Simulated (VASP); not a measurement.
# ZrS2: G0W0 gap of a sheet against vacuum, part 3 of 5

How does the G0W0 gap of a single sheet of ZrS2 depend on the vacuum between its repeats?

VASP 6.6.1, plane waves and PAW; the level of theory is named at each step.

So far, gap on the k-mesh (eV): step 4 (empty bands, box 11 Å) 1.41.

## (5) G0W0, box 11 Å, bands in the sums 312

This step: G0W0 on PBE; plane waves and PAW (Zr_sv_GW, S_GW) (VASP 6.6.1).

One pass of GW corrects the levels to first order, with G and W from the starting orbitals.

The input, INCAR:

```
SYSTEM = ZrS2
PREC = Accurate
ENCUT = 370
ISMEAR = 0
SIGMA = 0.01
LREAL = .FALSE.
GGA = PE
NBANDS = 312
LASPH = .TRUE.
ALGO = EVGW0
NELMGW = 1
ENCUTGW = 90
NOMEGA = 48
PRECFOCK = Fast
NBANDSGW = 24
LWAVE = .FALSE.
LCHARG = .FALSE.
```

The input, POSCAR:

```
ZrS2
1.0
    4.0833875000      0.0000000000      0.0000000000
   -2.0416937500      3.5363173085      0.0000000000
    0.0000000000      0.0000000000     11.0000000000
Zr S
1 2
Direct
    0.0000000000      0.0000000000      0.5000000000
    0.3333333333      0.6666666667      0.6128192747
    0.6666666667      0.3333333333      0.3871807253
```

The input, KPOINTS:

```
Automatic mesh
0
Gamma
9 9 1
0 0 0
```

Potentials, in the order of the species: Zr_sv_GW and S_GW (PBE family, release 64).

The run is started by

```bash
mpirun -np 8 vasp_std
```

The program printed:

```text
[banner, memory and clock lines left out]
running    8 mpi-ranks, on    1 nodes
 distrk:  each k-point on    8 cores,    1 groups
 distr:  one band on    1 cores,    8 groups

 POSCAR found type information on POSCAR ZrS
 POSCAR found :  2 types and       3 ions
 [... a notice as in an earlier step ...]

|                                                                             |
|           W    W    AA    RRRRR   N    N  II  N    N   GGGG   !!!           |
|           W    W   A  A   R    R  NN   N  II  NN   N  G    G  !!!           |
|           W    W  A    A  R    R  N N  N  II  N N  N  G       !!!           |
|           W WW W  AAAAAA  RRRRR   N  N N  II  N  N N  G  GGG   !            |
|           WW  WW  A    A  R   R   N   NN  II  N   NN  G    G                |
|           W    W  A    A  R    R  N    N  II  N    N   GGGG   !!!           |
|                                                                             |
|     The default for ENCUTGWSOFT is different in this version of VASP.       |
|     please manually set ENCUTGWSOFT =90 in the INCAR file.                  |
|                                                                             |

 LDA part: xc-table for (Slater+PW92), standard interpolation
 found WAVECAR, reading the header
 POSCAR, INCAR and KPOINTS ok, starting setup
 FFT: planning ... GRIDC
 FFT: planning ... GRID_SOFT
 FFT: planning ... GRID
 reading WAVECAR
 the WAVECAR file was read successfully
 initial charge from wavefunction
 available memory per node:     58.49 GB, setting MAXMEM to     59893

 The Fermi energy was updated, please check that it is located mid-gap
 values below the HOMO (VB) or above the LUMO (CB) will cause erroneous energies
 E-fermi :  -0.9721

 calculate exact exchange contribution
 the WAVEDER file was read successfully
|                                                                             |
|           W    W    AA    RRRRR   N    N  II  N    N   GGGG   !!!           |
|           W    W   A  A   R    R  NN   N  II  NN   N  G    G  !!!           |
|           W    W  A    A  R    R  N N  N  II  N N  N  G       !!!           |
|           W WW W  AAAAAA  RRRRR   N  N N  II  N  N N  G  GGG   !            |
|           WW  WW  A    A  R   R   N   NN  II  N   NN  G    G                |
|           W    W  A    A  R    R  N    N  II  N    N   GGGG   !!!           |
|                                                                             |
|     Automatic setting of frequency mesh for GW failed. Frequency mesh       |
|     properly not suitable for determining QP energies. Consider             |
|     increasing number of kpoints.                                           |
|                                                                             |

energies w=
    0.000    0.000    0.726    0.000    1.449    0.000    2.167    0.000
    2.876    0.000    3.576    0.000    4.265    0.000    4.941    0.000
    5.605    0.000    6.257    0.000    6.897    0.000    7.527    0.000
    8.148    0.000    8.761    0.000    9.368    0.000    9.972    0.000
   10.574    0.000   11.177    0.000   11.783    0.000   12.395    0.000
   13.016    0.000   13.649    0.000   14.298    0.000   14.966    0.000
   15.658    0.000   16.379    0.000   17.135    0.000   17.932    0.000
   18.778    0.000   19.683    0.000   20.658    0.000   21.716    0.000
   22.875    0.000   24.155    0.000   25.582    0.000   27.190    0.000
   29.025    0.000   31.143    0.000   33.626    0.000   36.582    0.000
   40.170    0.000   44.624    0.000   50.304    0.000   57.800    0.000
   68.137    0.000   83.286    0.000  107.559    0.000  152.576    0.000
 responsefunction array rank=     328
 LDA part: xc-table for (Slater+PW92), standard interpolation

 min. memory requirement per mpi rank    443.2 MB, per node   3545.3 MB

 allocating   6 responsefunctions rank=   328
 shmem allocating  48 responsefunctions rank=   328
 response function shared by NCSHMEM nodes    1
 Doing            6  frequencies on each core in blocks of           48
NQ=   1    0.0000    0.0000    0.0000,
|.........|.........|.........|.........|.........|.........|.........|.........
 performed        762000 updates of chi_q(r,r)
[... 9 lines left out ...]
NQ=   4    0.3333   -0.0000    0.0000,
|.........|.........|.........|.........|.........|.........|.........|.........
 performed       5340000 updates of chi_q(r,r)
 total number of BLAS operations       4022.73 Gflops
NQ=   5    0.4444   -0.0000    0.0000,
|.........|.........|.........|.........|.........|.........|.........|.........
 performed       6866000 updates of chi_q(r,r)
 total number of BLAS operations       5181.35 Gflops
NQ=   6    0.1111    0.1111    0.0000,
|.........|.........|.........|.........|.........|.........|.........|.........
 performed       8392000 updates of chi_q(r,r)
 total number of BLAS operations       6317.51 Gflops
NQ=   7    0.2222    0.1111    0.0000,
|.........|.........|.........|.........|.........|.........|.........|.........
 performed      10188000 updates of chi_q(r,r)
 total number of BLAS operations       7636.81 Gflops
NQ=   8    0.3333    0.1111    0.0000,
|.........|.........|.........|.........|.........|.........|.........|.........
 performed      11984000 updates of chi_q(r,r)
 total number of BLAS operations       9026.69 Gflops
NQ=   9    0.4444    0.1111    0.0000,
|.........|.........|.........|.........|.........|.........|.........|.........
 performed      13510000 updates of chi_q(r,r)
 total number of BLAS operations      10230.90 Gflops
NQ=  10    0.2222    0.2222    0.0000,
|.........|.........|.........|.........|.........|.........|.........|.........
 performed      15036000 updates of chi_q(r,r)
 total number of BLAS operations      11382.01 Gflops
NQ=  11    0.3333    0.2222    0.0000,
|.........|.........|.........|.........|.........|.........|.........|.........
 performed      16832000 updates of chi_q(r,r)
 total number of BLAS operations      12771.89 Gflops
NQ=  12    0.3333    0.3333    0.0000,
|.........|.........|.........|.........|.........|.........|.........|.........
 performed      17759000 updates of chi_q(r,r)
 total number of BLAS operations      13536.58 Gflops
 resolving degeneracies of screened two electron integrals

 calculate QP shifts <psi_nk| G(iteration)W_0 |psi_nk>: iteration 1
 entering main loop
```

It took 7.2 min on 8 MPI ranks of Intel Xeon Platinum 8488C (Sapphire Rapids), shared host; peak memory 3.8 GiB.

From OUTCAR (step 5):

```text
   k-points           NKPTS =     12   k-points in BZ     NKDIM =     81   number of bands    NBANDS=    312

   NELECT =      24.0000    total number of electrons

 E-fermi :  -0.9721

 QP shifts <psi_nk| G(iteration)W_0 |psi_nk>: iteration 1
 for sc-GW calculations column KS-energies equals QP-energies in previous step
 and V_xc(KS)=  KS-energies - (<T + V_ion + V_H > + <T+V_H+V_ion>^1  + <V_x>^1)
 k-point   1 :       0.0000    0.0000    0.0000
  band No.  KS-energies  QP-energies   sigma(KS)   V_xc(KS)     V^pw_x(r,r')   Z            occupation Imag(sigma)
    ...
      9      -4.4839      -5.2278     -12.9116     -11.8739     -15.5251       0.7168       2.0000       0.6243
     10      -2.0044      -2.6832     -12.8565     -11.9193     -14.6106       0.7243       2.0000       0.3254
     11      -1.9669      -2.5541     -14.0914     -13.2895     -15.6031       0.7323       2.0000       0.2501
     12      -1.9669      -2.5541     -14.0914     -13.2895     -15.6031       0.7323       2.0000       0.2501
     13      -0.2664       0.5836     -12.3402     -13.5042      -8.0494       0.7302       0.0000      -0.3420
     14      -0.2664       0.5836     -12.3402     -13.5042      -8.0494       0.7302       0.0000      -0.3420
     15       0.9414       1.7474     -11.8331     -12.9567      -7.0634       0.7173       0.0000      -0.4753
     16       3.4519       3.7138      -4.8267      -5.1436      -2.1985       0.8264       0.0000      -0.2737
    ...

 k-point   2 :       0.1111    0.0000    0.0000
  band No.  KS-energies  QP-energies   sigma(KS)   V_xc(KS)     V^pw_x(r,r')   Z            occupation Imag(sigma)
    ...
      9      -4.4089      -5.1467     -12.9660     -11.9396     -15.5474       0.7188       2.0000       0.6087
     10      -2.4864      -3.0958     -13.6606     -12.8269     -15.1689       0.7309       2.0000       0.2809
     11      -2.2046      -2.7763     -13.9537     -13.1735     -15.3714       0.7327       2.0000       0.2547
     12      -1.8647      -2.5063     -13.1545     -12.2697     -14.8306       0.7251       2.0000       0.3050
     13      -0.0948       0.7257     -12.2864     -13.4114      -8.0983       0.7293       0.0000      -0.3444
     14       0.0144       0.8494     -12.5229     -13.6745      -8.2272       0.7251       0.0000      -0.3592
     15       1.0499       1.8818     -12.2435     -13.4112      -7.4468       0.7124       0.0000      -0.4937
     16       2.8699       3.7538     -11.9158     -13.1038      -7.9421       0.7440       0.0000      -0.3999
    ...

[... 7 parts as in an earlier step ...]

[... 8 further parts left out ...]
```

Numbers from this step:

```
quasiparticle gap on the mesh                 : 2.872 eV
smallest direct quasiparticle gap on the mesh : 3.136 eV
gap of the starting orbitals on the mesh      : 1.411 eV
```

GW takes the gap from 1.411 to 2.872 eV. The mesh misses a band edge: at the starting level the path gave a gap 0.02 eV smaller. The sheet keeps a typed, unrelaxed lattice constant, and the Coulomb interaction between its repeats isn't cut. Spin-orbit coupling is left out. The value holds for 312 bands, ENCUTGW = 90 eV and this mesh, and isn't shown to be converged in them. VASP warns that the automatic setting of its frequency mesh failed and advises more k points, so the value is in doubt.

## (6) Ground state with more vacuum, box 12.5 Å, height 12.5

This step: PBE; plane waves and PAW (Zr_sv_GW, S_GW) (VASP 6.6.1).

The cell is made 12.5 Å high around the same sheet, and the chain is run again; the band count grows with the volume, so that the sums reach the same energy.

The input, INCAR:

```
SYSTEM = ZrS2
PREC = Accurate
ENCUT = 370
EDIFF = 1E-08
NELM = 100
ISMEAR = 0
SIGMA = 0.01
LREAL = .FALSE.
ALGO = Normal
GGA = PE
NBANDS = 18
LASPH = .TRUE.
LORBIT = 11
LWAVE = .TRUE.
LCHARG = .FALSE.
KPAR = 8
```

The input, POSCAR:

```
ZrS2
1.0
    4.0833875000      0.0000000000      0.0000000000
   -2.0416937500      3.5363173085      0.0000000000
    0.0000000000      0.0000000000     12.5000000000
Zr S
1 2
Direct
    0.0000000000      0.0000000000      0.5000000000
    0.3333333333      0.6666666667      0.5992809617
    0.6666666667      0.3333333333      0.4007190383
```

KPOINTS is that of step 5.

The run is started by

```bash
mpirun -np 8 vasp_std
```

The program printed:

```text
[... set-up lines as in an earlier step ...]
 entering main loop
       N       E                     dE             d eps       ncg     rms          rms(c)
DAV:   1     0.172358408117E+03    0.17236E+03   -0.91898E+03   496   0.805E+02
DAV:   2    -0.104147427168E+02   -0.18277E+03   -0.17957E+03   664   0.258E+02
DAV:   3    -0.269950645323E+02   -0.16580E+02   -0.16549E+02   604   0.805E+01
DAV:   4    -0.273687381282E+02   -0.37367E+00   -0.37344E+00   816   0.148E+01
DAV:   5    -0.273703157604E+02   -0.15776E-02   -0.15773E-02   632   0.653E-01    0.809E+00
DAV:   6    -0.226365441309E+02    0.47338E+01   -0.14646E+01   626   0.178E+01    0.296E+00
DAV:   7    -0.225764034954E+02    0.60141E-01   -0.14040E+00   602   0.628E+00    0.174E+00
DAV:   8    -0.225716256074E+02    0.47779E-02   -0.22150E-01   624   0.291E+00    0.569E-01
DAV:   9    -0.225653899685E+02    0.62356E-02   -0.11729E-01   644   0.168E+00    0.259E-01
DAV:  10    -0.225625388717E+02    0.28511E-02   -0.17213E-02   604   0.752E-01    0.727E-02
DAV:  11    -0.225626147464E+02   -0.75875E-04   -0.10870E-03   564   0.228E-01    0.251E-02
DAV:  12    -0.225626694904E+02   -0.54744E-04   -0.26058E-04   618   0.103E-01    0.192E-02
DAV:  13    -0.225627750288E+02   -0.10554E-03   -0.18786E-04   646   0.652E-02    0.140E-02
DAV:  14    -0.225629054745E+02   -0.13045E-03   -0.70536E-05   584   0.417E-02    0.860E-03
DAV:  15    -0.225629788106E+02   -0.73336E-04   -0.30345E-05   576   0.244E-02    0.293E-03
DAV:  16    -0.225630001475E+02   -0.21337E-04   -0.29333E-06   626   0.853E-03    0.757E-04
DAV:  17    -0.225630035558E+02   -0.34082E-05   -0.34423E-07   668   0.287E-03    0.646E-04
DAV:  18    -0.225630046452E+02   -0.10894E-05   -0.83378E-08   592   0.156E-03    0.255E-04
DAV:  19    -0.225630049251E+02   -0.27983E-06   -0.29922E-08   492   0.837E-04    0.640E-05
DAV:  20    -0.225630049344E+02   -0.93246E-08   -0.22105E-09   502   0.359E-04
   1 F= -.22563005E+02 E0= -.22563005E+02  d E =-.761774-114
 writing wavefunctions
```

Run time: 20 s. Hardware: 8 MPI ranks; peak memory 2.1 GiB; 2.1 min of CPU time.

Parts of OUTCAR (step 6):

```text
   ENCUT  =  370.0 eV  27.19 Ry    5.21 a.u.   6.40  6.40 19.61*2*pi/ulx,y,z

   NELECT =      24.0000    total number of electrons

 E-fermi :  -2.0970

 k-point     1 :       0.0000    0.0000    0.0000
  band No.  band energies     occupation
    ...
      8      -5.2264      2.00000
      9      -5.0621      2.00000
     10      -2.5839      2.00000
     11      -2.5453      2.00000
     12      -2.5453      2.00000
     13      -0.8447      0.00000
     14      -0.8447      0.00000
     15       0.3633      0.00000
     16       2.9332      0.00000
     17       2.9335      0.00000
    ...

  Total       -5.6219165     -5.6219165     -0.0377127     -0.0000000     -0.0000000      0.0000000
  in kB      -49.9014469    -49.9014469     -0.3347469     -0.0000000     -0.0000000      0.0000000
  external PRESSURE =     -33.3792136 kB  Pullay stress =       0.0000000 kB

 POSITION                                       TOTAL-FORCE (eV/Angst)
 -----------------------------------------------------------------------------------
      0.00000      0.00000      6.25000        -0.000000      0.000000     -0.000000
     -0.00000      2.35754      7.49101        -0.000000      0.000000      0.002337
      2.04169      1.17877      5.00899         0.000000      0.000000     -0.002337
 -----------------------------------------------------------------------------------
    total drift:                               -0.000000      0.000000     -0.000000

  FREE ENERGIE OF THE ION-ELECTRON SYSTEM (eV)
  ---------------------------------------------------
  free  energy   TOTEN  =       -22.5630049344 eV

  energy  without entropy=      -22.5630049344  energy(sigma->0) =      -22.56300493

[... 3 parts as in an earlier step ...]

[... 13 further parts left out ...]
```

This step gave:

```
Fermi energy      : -2.097 eV
gap on the k-mesh : 1.412 eV
```

## (7) Empty bands, box 12.5 Å, height 12.5

The empty bands are made again, for the run that follows.

The input, INCAR:

```
SYSTEM = ZrS2
PREC = Accurate
ENCUT = 370
ISMEAR = 0
SIGMA = 0.01
LREAL = .FALSE.
GGA = PE
NBANDS = 352
LASPH = .TRUE.
ALGO = Exact
NELM = 1
LWAVE = .TRUE.
LCHARG = .FALSE.
LOPTICS = .TRUE.
NEDOS = 1000
CSHIFT = 0.1
```

POSCAR is that of step 6.

KPOINTS is that of step 6.

The run is started by

```bash
mpirun -np 8 vasp_std
```

The program printed:

```text
[banner, memory and clock lines left out]
running    8 mpi-ranks, on    1 nodes
[...]
[... a notice as in an earlier step ...]

 LDA part: xc-table for (Slater+PW92), standard interpolation
 found WAVECAR, reading the header
  number of bands has changed, file:    18 present:   352
  trying to continue reading WAVECAR, but it might fail
 POSCAR, INCAR and KPOINTS ok, starting setup
[...]
reading WAVECAR
 random initialization beyond band           18
 the WAVECAR file was read successfully
 initial charge from wavefunction
 entering main loop
       N       E                     dE             d eps       ncg     rms          rms(c)
DIA:   1    -0.225630049374E+02   -0.22563E+02    0.00000E+00     0   0.000E+00
   1 F= -.22563005E+02 E0= -.22563005E+02  d E =-.197928E-43
 writing wavefunctions
 optical routines
 imaginary and real dielectric function
 recalculating local potential from charge density
 direction            1
 direction            2
 direction            3
```

The job ended after 3.8 min (8 MPI ranks; peak memory 3.9 GiB; 29 min of CPU time).

From OUTCAR (step 7):

```text
  Total       -5.6219107     -5.6219107     -0.0371267      0.0000000      0.0000000      0.0000000
  in kB      -49.9013954    -49.9013954     -0.3295452      0.0000000      0.0000000      0.0000000
  external PRESSURE =     -33.3774453 kB  Pullay stress =       0.0000000 kB

 POSITION                                       TOTAL-FORCE (eV/Angst)
 -----------------------------------------------------------------------------------
      0.00000      0.00000      6.25000         0.000000      0.000000      0.000000
     -0.00000      2.35754      7.49101         0.000000     -0.000000      0.002293
      2.04169      1.17877      5.00899        -0.000000      0.000000     -0.002293
 -----------------------------------------------------------------------------------
    total drift:                               -0.000000      0.000000     -0.000000

  FREE ENERGIE OF THE ION-ELECTRON SYSTEM (eV)
  ---------------------------------------------------
  free  energy   TOTEN  =       -22.5630049374 eV

  energy  without entropy=      -22.5630049374  energy(sigma->0) =      -22.56300494

[... 1 part as in an earlier step ...]

[... 2 further parts left out ...]
[key lines of the parts left out:]
E-fermi :  -2.1603
```

WAVECAR now holds 352 bands for 24 electrons.

## Going back to the frequency grid

The log of the run of step 5 flags a fault:

```text
 -----------------------------------------------------------------------------
|                                                                             |
|           W    W    AA    RRRRR   N    N  II  N    N   GGGG   !!!           |
|           W    W   A  A   R    R  NN   N  II  NN   N  G    G  !!!           |
|           W    W  A    A  R    R  N N  N  II  N N  N  G       !!!           |
|           W WW W  AAAAAA  RRRRR   N  N N  II  N  N N  G  GGG   !            |
|           WW  WW  A    A  R   R   N   NN  II  N   NN  G    G                |
|           W    W  A    A  R    R  N    N  II  N    N   GGGG   !!!           |
|                                                                             |
|     Automatic setting of frequency mesh for GW failed. Frequency mesh       |
|     properly not suitable for determining QP energies. Consider             |
|     increasing number of kpoints.                                           |
|                                                                             |
 -----------------------------------------------------------------------------
```

With NOMEGA = 48 and the range left to VASP, the grid reaches 153 eV, and near 10 eV its points lie 0.60 eV apart. Its first step, 0.73 eV, is too large beside a starting gap of 1.41 eV. The warning suggests more k points, but the grid itself can be refined on the same mesh. A coarse grid also brings a wide broadening, because the default CSHIFT goes as OMEGAMAX/NOMEGA, and that shifts the quasiparticle levels.

The cure is more frequencies, with the end of the grid's dense part (OMEGAMAX) set by hand. CSHIFT is fixed as well, or the broadening would change with every grid. After a fresh ground state and empty bands, the GW step runs with these changes:

```diff
-NOMEGA = 48
+NOMEGA = 384
+MAXMEM = 1400
+OMEGAMAX = 30
+CSHIFT = 0.2
```

MAXMEM only caps each rank's memory. Started by `mpirun -np 13 vasp_std`, it gives these band edges in OUTCAR:

```text
 k-point   6 :       0.1111    0.1111    0.0000
  band No.  KS-energies  QP-energies   sigma(KS)   V_xc(KS)     V^pw_x(r,r')   Z            occupation Imag(sigma)
    ...
     12      -1.6777      -2.1889     -13.4172     -12.6890     -15.1781       0.7020       2.0000       0.0454
    ...
 k-point   1 :       0.0000    0.0000    0.0000
  band No.  KS-energies  QP-energies   sigma(KS)   V_xc(KS)     V^pw_x(r,r')   Z            occupation Imag(sigma)
    ...
     13      -0.2664       0.4589     -12.4868     -13.5041      -8.0494       0.7129       0.0000      -0.0754
```

One finer run alone wouldn't show convergence, so it is part of a series:

| run | NOMEGA | OMEGAMAX (eV) | CSHIFT (eV) | spacing near 10 eV (eV) | grid warning | gap (eV) | wall time |
| --- | --- | --- | --- | --- | --- | --- | --- |
| first run | 48 | default | default | 0.60 | yes | 2.872 | 7.2 min |
| the same again | 48 | default | default | 0.60 | yes | 2.872 | 4.1 min |
| test | 192 | 30 | 0.4 | 0.29 | no | 2.669 | 5 min |
| test | 192 | 30 | 0.2 | 0.29 | no | 2.641 | 5 min |
| rerun | 384 | 30 | 0.2 | 0.14 | no | 2.648 | 5.5 min |

Doubling the grid from 192 to 384 points moves the gap by 6 meV, and the warning is gone. Halving the broadening from 0.4 to 0.2 eV moves it by 27 meV. So the frequency integration is now good to about 0.03 eV. Differences are taken before rounding. The first run was on 8 MPI ranks of Intel Xeon Platinum 8488C (Sapphire Rapids), shared host. The new runs used another build of VASP 6.6.1, on 13 MPI ranks of AMD EPYC (Zen 3) in a virtual machine, shared host.

The quasiparticle gap on this mesh is 2.65 eV, not 2.87 eV: the first grid put it 0.22 eV (8 %) too high. The GW correction to the starting gap is +1.24 eV in place of +1.46 eV. The smallest direct gap goes from 3.14 to 2.91 eV. Anything else that rests on VASP's first quasiparticle levels still carries the first grid's error. Convergence in the bands, the response cutoff and the k mesh is a separate matter, which this test doesn't settle.

(Part 3 of 5 ends here.)

[Lines on the potential files, build, host, timing and source positions are cut from VASP's logs without a mark.]

[Logs are printed without paths, hosts, clocks, repeated set-up lines and the standing remarks that a program may print on its own settings, such as how far it seeks lower states.]

[Hosts, paths, dates, database ids (printed as entryN), source tags and the programs' standing remarks are cut or masked in the printed files.]

[Pressures printed for these runs are not shown converged in the cutoff: they can be off by several GPa and have the wrong sign.]

[In band tables of VASP the shares of atoms and orbitals are scaled to a sum of 1 inside the atoms' spheres.]
